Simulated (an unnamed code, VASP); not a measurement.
# Ge (Germanium) in two plane-wave programs

One calculation is typed for both programs; each brings its own data sets. How far apart do they land? The cell is taken from a series of runs on this material, whose earlier steps may have relaxed, scaled, displaced or heated it; both programs get it as it stands.

Program: the unnamed code. Level of theory: plane waves, with VASP 6.6.1 beside it; G0W0 gap at HSE06 form with 60 % exact exchange, screening 0.2078 1/A. Results are calculated unless marked as measured.

## (1) Set-up

Symmetry: Fd-3m, No. 227, cubic system. The conventional cell has a = 5.658 Å, b = 5.658 Å, c = 5.658 Å, α = 90.00°, β = 90.00°, γ = 90.00°. Nearest to Ge lie 4 Ge at 2.45 Å.

Coordinates:

```
Ge
1.0
     0.00000    2.82891    2.82891
     2.82891    0.00000    2.82891
     2.82891    2.82891    0.00000
Ge
2
Direct
  0.00000 0.00000 0.00000
  0.25000 0.25000 0.25000
```

## (2) VASP: G0W0 gap, HSE06 form with 60 % exact exchange, screening 0.2078 1/A

Quasiparticle shifts depend on high empty states and on the cores, so they are the hardest test of two PAW sets.

Lines of VASP's logs that name or quote its potential files are left out.

The run reads the wave functions of an earlier VASP run, which isn't shown here.

INCAR reads:

```
SYSTEM = Ge
PREC = Accurate
ENCUT = 400
ISMEAR = 0
SIGMA = 0.01
LREAL = .FALSE.
LHFCALC = .TRUE.
AEXX = 0.25
GGA = PE
HFSCREEN = 0.2
LASPH = .TRUE.
NBANDS = 208
PRECFOCK = Fast
ALGO = EVGW0
NELMGW = 1
ENCUTGW = 150
NOMEGA = 64
NBANDSGW = 24
LWAVE = .FALSE.
LCHARG = .FALSE.
```

POSCAR reads:

```
Ge
1.0
    0.0000000000      2.8289100000      2.8289100000
    2.8289100000      0.0000000000      2.8289100000
    2.8289100000      2.8289100000      0.0000000000
Ge
2
Direct
    0.0000000000      0.0000000000      0.0000000000
    0.2500000000      0.2500000000      0.2500000000
```

KPOINTS reads:

```
Automatic mesh
0
Gamma
6 6 6
0 0 0
```

PAW data sets: Ge_d_GW (PBE family, release 64).

The run is started by

```
$ mpirun -np 8 vasp_std
```

Numbers of over 12 decimals in the logs are rounded to 6 here.

Log:

```text
[banner, memory and clock lines left out]
running    8 mpi-ranks, on    1 nodes
 distrk:  each k-point on    8 cores,    1 groups
 distr:  one band on    1 cores,    8 groups

 POSCAR found type information on POSCAR Ge
 POSCAR found :  1 types and       2 ions
|                                                                             |
|           W    W    AA    RRRRR   N    N  II  N    N   GGGG   !!!           |
|           W    W   A  A   R    R  NN   N  II  NN   N  G    G  !!!           |
|           W    W  A    A  R    R  N N  N  II  N N  N  G       !!!           |
|           W WW W  AAAAAA  RRRRR   N  N N  II  N  N N  G  GGG   !            |
|           WW  WW  A    A  R   R   N   NN  II  N   NN  G    G                |
|           W    W  A    A  R    R  N    N  II  N    N   GGGG   !!!           |
|                                                                             |
|     For optimal performance we recommend to set                             |
|       NCORE = 2 up to number-of-cores-per-socket                            |
|     NCORE specifies how many cores store one orbital (NPAR=cpu/NCORE).      |
|     This setting can greatly improve the performance of VASP for DFT.       |
|     The default, NCORE=1 might be grossly inefficient on modern             |
|     multi-core architectures or massively parallel machines. Do your [...]  |
|     Unfortunately you need to use the default for GW and RPA                |
|     calculations (for HF NCORE is supported but not extensively tested      |
|     yet).                                                                   |
|                                                                             |

|                                                                             |
|           W    W    AA    RRRRR   N    N  II  N    N   GGGG   !!!           |
|           W    W   A  A   R    R  NN   N  II  NN   N  G    G  !!!           |
|           W    W  A    A  R    R  N N  N  II  N N  N  G       !!!           |
|           W WW W  AAAAAA  RRRRR   N  N N  II  N  N N  G  GGG   !            |
|           WW  WW  A    A  R   R   N   NN  II  N   NN  G    G                |
|           W    W  A    A  R    R  N    N  II  N    N   GGGG   !!!           |
|                                                                             |
|     The default for ENCUTGWSOFT is different in this version of VASP.       |
|     please manually set ENCUTGWSOFT =150 in the INCAR file.                 |
|                                                                             |

 LDA part: xc-table for (Slater+PW92), standard interpolation
 found WAVECAR, reading the header
 POSCAR, INCAR and KPOINTS ok, starting setup
 FFT: planning ... GRIDC
 FFT: planning ... GRID_SOFT
 FFT: planning ... GRID
 reading WAVECAR
 the WAVECAR file was read successfully
 initial charge from wavefunction

 The Fermi energy was updated, please check that it is located mid-gap
 values below the HOMO (VB) or above the LUMO (CB) will cause erroneous energies
 E-fermi :   3.0207

 calculate exact exchange contribution
 the WAVEDER file was read successfully
energies w=
    0.000    0.000    0.347    0.000    0.692    0.000    1.037    0.000
    1.379    0.000    1.718    0.000    2.053    0.000    2.385    0.000
    2.712    0.000    3.035    0.000    3.353    0.000    3.667    0.000
    3.976    0.000    4.281    0.000    4.583    0.000    4.881    0.000
    5.176    0.000    5.468    0.000    5.758    0.000    6.047    0.000
    6.335    0.000    6.622    0.000    6.910    0.000    7.199    0.000
    7.489    0.000    7.782    0.000    8.079    0.000    8.380    0.000
    8.686    0.000    8.998    0.000    9.318    0.000    9.647    0.000
    9.985    0.000   10.335    0.000   10.699    0.000   11.078    0.000
   11.474    0.000   11.890    0.000   12.328    0.000   12.793    0.000
   13.287    0.000   13.815    0.000   14.382    0.000   14.996    0.000
   15.662    0.000   16.390    0.000   17.191    0.000   18.078    0.000
   19.069    0.000   20.184    0.000   21.451    0.000   22.904    0.000
   24.590    0.000   26.573    0.000   28.939    0.000   31.811    0.000
   35.372    0.000   39.902    0.000   45.853    0.000   54.008    0.000
   65.850    0.000   84.572    0.000  118.534    0.000  198.836    0.000
 responsefunction array rank=     200
 LDA part: xc-table for (Slater+PW92), standard interpolation

 allocating   8 responsefunctions rank=   200
 shmem allocating  64 responsefunctions rank=   200
 response function shared by NCSHMEM nodes    1
 Doing            8  frequencies on each core in blocks of           64
NQ=   1    0.0000    0.0000    0.0000,
|.........|.........|.........|.........|.........|.........|.........|.........
 performed       1333000 updates of chi_q(r,r)
 total number of BLAS operations        304.59 Gflops
NQ=   2    0.1667    0.0000    0.0000,
|.........|.........|.........|.........|.........|.........|.........|.........
 performed       3344000 updates of chi_q(r,r)
 total number of BLAS operations        780.76 Gflops
NQ=   3    0.3333    0.0000    0.0000,
|.........|.........|.........|.........|.........|.........|.........|.........
 performed       5355000 updates of chi_q(r,r)
 total number of BLAS operations       1319.79 Gflops
NQ=   4    0.5000    0.0000    0.0000,
|.........|.........|.........|.........|.........|.........|.........|.........
 performed       7127000 updates of chi_q(r,r)
 total number of BLAS operations       1779.19 Gflops
NQ=   5    0.1667    0.1667    0.0000,
|.........|.........|.........|.........|.........|.........|.........|.........
 performed       9138000 updates of chi_q(r,r)
 total number of BLAS operations       2306.50 Gflops
NQ=   6    0.3333    0.1667    0.0000,
|.........|.........|.........|.........|.........|.........|.........|.........
 performed      12008000 updates of chi_q(r,r)
 total number of BLAS operations       3135.53 Gflops
NQ=   7    0.5000    0.1667    0.0000,
|.........|.........|.........|.........|.........|.........|.........|.........
 performed      14878000 updates of chi_q(r,r)
 total number of BLAS operations       3964.55 Gflops
NQ=   8   -0.3333    0.1667    0.0000,
|.........|.........|.........|.........|.........|.........|.........|.........
 performed      17748000 updates of chi_q(r,r)
 total number of BLAS operations       4793.58 Gflops
NQ=   9   -0.1667    0.1667    0.0000,
|.........|.........|.........|.........|.........|.........|.........|.........
 performed      20299000 updates of chi_q(r,r)
 total number of BLAS operations       5484.54 Gflops
NQ=  10    0.3333    0.3333    0.0000,
|.........|.........|.........|.........|.........|.........|.........|.........
 performed      22310000 updates of chi_q(r,r)
 total number of BLAS operations       6090.32 Gflops
NQ=  11    0.5000    0.3333    0.0000,
|.........|.........|.........|.........|.........|.........|.........|.........
 performed      25180000 updates of chi_q(r,r)
 total number of BLAS operations       6936.89 Gflops
NQ=  12   -0.3333    0.3333    0.0000,
|.........|.........|.........|.........|.........|.........|.........|.........
 performed      27731000 updates of chi_q(r,r)
 total number of BLAS operations       7642.96 Gflops
NQ=  13    0.5000    0.5000    0.0000,
|.........|.........|.........|.........|.........|.........|.........|.........
 performed      29363000 updates of chi_q(r,r)
 total number of BLAS operations       8114.45 Gflops
NQ=  14    0.5000    0.3333    0.1667,
|.........|.........|.........|.........|.........|.........|.........|.........
 performed      32533000 updates of chi_q(r,r)
 total number of BLAS operations       9020.36 Gflops
NQ=  15   -0.3333    0.3333    0.1667,
|.........|.........|.........|.........|.........|.........|.........|.........
 performed      35543000 updates of chi_q(r,r)
 total number of BLAS operations       9926.75 Gflops
NQ=  16   -0.3333    0.5000    0.1667,
|.........|.........|.........|.........|.........|.........|.........|.........
 performed      38104000 updates of chi_q(r,r)
 total number of BLAS operations      10713.84 Gflops
 resolving degeneracies of screened two electron integrals

 calculate QP shifts <psi_nk| G(iteration)W_0 |psi_nk>: iteration 1
 entering main loop
```

From OUTCAR (step 2):

```text
ion  position               nearest neighbor table
   1  0.000  0.000  0.000-   2 2.45   2 2.45   2 2.45   2 2.45
   2  0.250  0.250  0.250-   1 2.45   1 2.45   1 2.45   1 2.45

  LATTYP: Found a face centered cubic cell.
 ALAT       =     5.6578200000

 Subroutine GETGRP returns: Found 48 space group operations
 (whereof 24 operations were pure point group operations)

The static configuration has the point symmetry T_d .
 The point group associated with its full space group is O_h .

 Found     16 irreducible k-points:

   k-points           NKPTS =     16   k-points in BZ     NKDIM =    216   number of bands    NBANDS=    208

   dimension x,y,z NGX =    28 NGY =   28 NGZ =   28
   dimension x,y,z NGXF=    56 NGYF=   56 NGZF=   56

   ENCUT  =  400.0 eV  29.40 Ry    5.42 a.u.   6.52  6.52  6.52*2*pi/ulx,y,z

   NELECT =      28.0000    total number of electrons

  energy-cutoff  :      400.00
  volume of cell :       45.28
      direct lattice vectors                 reciprocal lattice vectors
     0.000000000  2.828910000  2.828910000    -0.176746521  0.176746521  0.176746521
     2.828910000  0.000000000  2.828910000     0.176746521 -0.176746521  0.176746521
     2.828910000  2.828910000  0.000000000     0.176746521  0.176746521 -0.176746521

 k-points in reciprocal lattice and weights: Automatic mesh
   0.00000000  0.00000000  0.00000000       0.005
   0.16666667  0.00000000  0.00000000       0.037
   0.33333333  0.00000000  0.00000000       0.037
   0.50000000  0.00000000  0.00000000       0.019
   0.16666667  0.16666667  0.00000000       0.028
   0.33333333  0.16666667  0.00000000       0.111
   0.50000000  0.16666667  0.00000000       0.111
  -0.33333333  0.16666667  0.00000000       0.111
  -0.16666667  0.16666667  0.00000000       0.056
[...]
-0.33333333  0.33333333  0.16666667       0.111
  -0.33333333  0.50000000  0.16666667       0.056

 E-fermi :   3.0207

 QP shifts <psi_nk| G(iteration)W_0 |psi_nk>: iteration 1
 for sc-GW calculations column KS-energies equals QP-energies in previous step
 and V_xc(KS)=  KS-energies - (<T + V_ion + V_H > + <T+V_H+V_ion>^1  + <V_x>^1)
 k-point   1 :       0.0000    0.0000    0.0000
  band No.  KS-energies  QP-energies   sigma(KS)   V_xc(KS)     V^pw_x(r,r')   Z            occupation Imag(sigma)
    ...
     11     -11.4622     -10.9210     -11.9081     -12.7148     -17.8611       0.6709       2.0000       0.9379
     12       2.6057       2.3533     -12.5433     -12.2227     -13.0575       0.7873       2.0000       0.0730
     13       2.6057       2.3533     -12.5433     -12.2227     -13.0575       0.7873       2.0000       0.0730
     14       2.6057       2.3533     -12.5433     -12.2227     -13.0575       0.7873       2.0000       0.0730
     15       3.4892       3.6705     -11.8646     -12.0946      -8.2172       0.7883       0.0000      -0.0402
     16       5.8394       5.6645     -10.3747     -10.1502      -6.3329       0.7793       0.0000      -0.0835
     17       5.8394       5.6645     -10.3747     -10.1502      -6.3329       0.7793       0.0000      -0.0835
     18       5.8394       5.6645     -10.3747     -10.1502      -6.3329       0.7793       0.0000      -0.0835
    ...

 k-point   2 :       0.1667    0.0000    0.0000
  band No.  KS-energies  QP-energies   sigma(KS)   V_xc(KS)     V^pw_x(r,r')   Z            occupation Imag(sigma)
    ...
     11     -11.0891     -10.5675     -11.9501     -12.7223     -17.7603       0.6754       2.0000       0.9115
     12      -0.6772      -0.7466     -12.2477     -12.1568     -13.6257       0.7631       2.0000       0.1126
     13       2.0551       1.8123     -12.3208     -12.0117     -12.9502       0.7853       2.0000       0.0747
     14       2.0551       1.8123     -12.3208     -12.0117     -12.9502       0.7853       2.0000       0.0747
     15       4.2768       4.2687     -10.8537     -10.8435      -7.1308       0.7868       0.0000      -0.0596
     16       6.5770       6.3814     -10.5452     -10.2923      -6.3133       0.7738       0.0000      -0.0939
     17       6.5770       6.3814     -10.5452     -10.2923      -6.3133       0.7738       0.0000      -0.0939
     18       7.5845       7.4054     -10.9035     -10.6712      -6.4188       0.7710       0.0000      -0.1087
    ...

 k-point   3 :       0.3333    0.0000    0.0000
  band No.  KS-energies  QP-energies   sigma(KS)   V_xc(KS)     V^pw_x(r,r')   Z            occupation Imag(sigma)
    ...
     11     -10.0508      -9.5793     -12.1002     -12.7831     -17.5120       0.6905       2.0000       0.8267
     12      -3.9999      -3.8905     -11.9279     -12.0767     -14.8597       0.7350       2.0000       0.2814
     13       1.3422       1.1139     -12.2025     -11.9097     -13.0972       0.7798       2.0000       0.0824
     14       1.3422       1.1139     -12.2025     -11.9097     -13.0972       0.7798       2.0000       0.0824
     15       3.6793       3.6564     -10.5788     -10.5498      -6.9841       0.7908       0.0000      -0.0606
     16       7.1381       6.9119     -10.2055      -9.9128      -5.7909       0.7727       0.0000      -0.1121
     17       7.1381       6.9119     -10.2055      -9.9128      -5.7909       0.7727       0.0000      -0.1121
     18      10.6244      10.1871      -9.5603      -8.9853      -4.1400       0.7604       0.0000      -0.2607
    ...

 k-point   4 :       0.5000    0.0000    0.0000
  band No.  KS-energies  QP-energies   sigma(KS)   V_xc(KS)     V^pw_x(r,r')   Z            occupation Imag(sigma)
    ...
     11      -9.1294      -8.7017     -12.3449     -12.9537     -17.3964       0.7026       2.0000       0.7340
     12      -5.7153      -5.5001     -11.6087     -11.9055     -15.2962       0.7251       2.0000       0.4393
     13       1.0737       0.8518     -12.1827     -11.8979     -13.1847       0.7790       2.0000       0.0855
     14       1.0737       0.8518     -12.1827     -11.8979     -13.1847       0.7790       2.0000       0.0855
     15       3.4356       3.4158     -10.5683     -10.5432      -7.0296       0.7917       0.0000      -0.0599
     16       7.0897       6.8562      -9.9532      -9.6519      -5.5645       0.7749       0.0000      -0.1138
     17       7.0897       6.8562      -9.9532      -9.6519      -5.5645       0.7749       0.0000      -0.1138
     18      10.5408       9.9857      -7.6137      -6.8957      -2.3959       0.7731       0.0000      -0.2496
    ...

[... 4 further parts left out ...]
```

## Correction: the share of exact exchange, and the frequency grid

The two programs did not start from the same functional. The comparison was meant to have 60 % exact exchange, as the headings say and as the unnamed code was given, but the INCAR of VASP's run of step 2 has AEXX = 0.25. That is a valid input, so VASP had no reason to object, and the first comparison says nothing about the programs. The ground state, the empty bands and the GW step all have to be run again with the right share.

The frequency grid is coarse too. NOMEGA = 64 has to cover frequencies up to 199 eV, and near 10 eV its points are 0.35 eV apart. A coarse grid also brings a wide broadening, because the default CSHIFT goes as OMEGAMAX/NOMEGA, and that shifts the quasiparticle levels.

The rerun takes more frequencies, sets the end of the grid's dense part (OMEGAMAX), and fixes CSHIFT so that grid and broadening can be tested one at a time. After a fresh ground state and empty bands, the GW step runs with these changes:

```diff
-AEXX = 0.25
+AEXX = 0.6
-HFSCREEN = 0.2
+HFSCREEN = 0.2078
-NOMEGA = 64
+NOMEGA = 384
+MAXMEM = 1400
+OMEGAMAX = 30
+CSHIFT = 0.2
```

MAXMEM only caps each rank's memory. Started by `mpirun -np 16 vasp_std`, it gives these band edges in OUTCAR:

```text
 k-point   1 :       0.0000    0.0000    0.0000
  band No.  KS-energies  QP-energies   sigma(KS)   V_xc(KS)     V^pw_x(r,r')   Z            occupation Imag(sigma)
    ...
     14       2.0792       2.2163     -12.5564     -12.7243     -13.1933       0.8168       2.0000       0.0015
    ...
 k-point   4 :       0.5000    0.0000    0.0000
  band No.  KS-energies  QP-energies   sigma(KS)   V_xc(KS)     V^pw_x(r,r')   Z            occupation Imag(sigma)
    ...
     15       3.9561       3.7034     -10.2474      -9.9390      -6.7074       0.8194       0.0000      -0.0432
```

The series that tests it:

| run | NOMEGA | OMEGAMAX (eV) | CSHIFT (eV) | spacing near 10 eV (eV) | gap (eV) |
| --- | --- | --- | --- | --- | --- |
| first run | 64 | default | default | 0.35 | 1.062 |
| with AEXX mended | 64 | default | default | 0.74 | 1.500 |
| test | 192 | 30 | 0.4 | 0.30 | 1.497 |
| test | 192 | 30 | 0.2 | 0.30 | 1.488 |
| rerun | 384 | 30 | 0.2 | 0.15 | 1.487 |

Doubling the grid from 192 to 384 points moves the gap by 1 meV. Halving the broadening from 0.4 to 0.2 eV moves it by 9 meV. The rerun is thus converged in the frequency integration to about 0.02 eV. The first run was on 8 MPI ranks of Intel Xeon Platinum 8259CL at 2.50GHz (Skylake/Cascade Lake), shared host. The new runs used another build of VASP 6.6.1, on 16 MPI ranks of AMD EPYC (Zen 3) in a virtual machine, shared host.

The quasiparticle gap on this mesh is 1.49 eV, not 1.06 eV: the first set-up put it 0.42 eV (29 %) too low. The smallest direct gap goes from 1.32 to 1.87 eV. The reruns keep the bands, response cutoff and k mesh of the first, so they say nothing about convergence in those.

(Continued in part 2 of 2.)

[Lines on the potential files, build, host, timing and source positions are cut from VASP's logs without a mark.]

[Logs are printed without paths, hosts, clocks, repeated set-up lines and the standing remarks that a program may print on its own settings, such as how far it seeks lower states.]

[Hosts, paths, dates, database ids (printed as entryN), source tags and the programs' standing remarks are cut or masked in the printed files.]
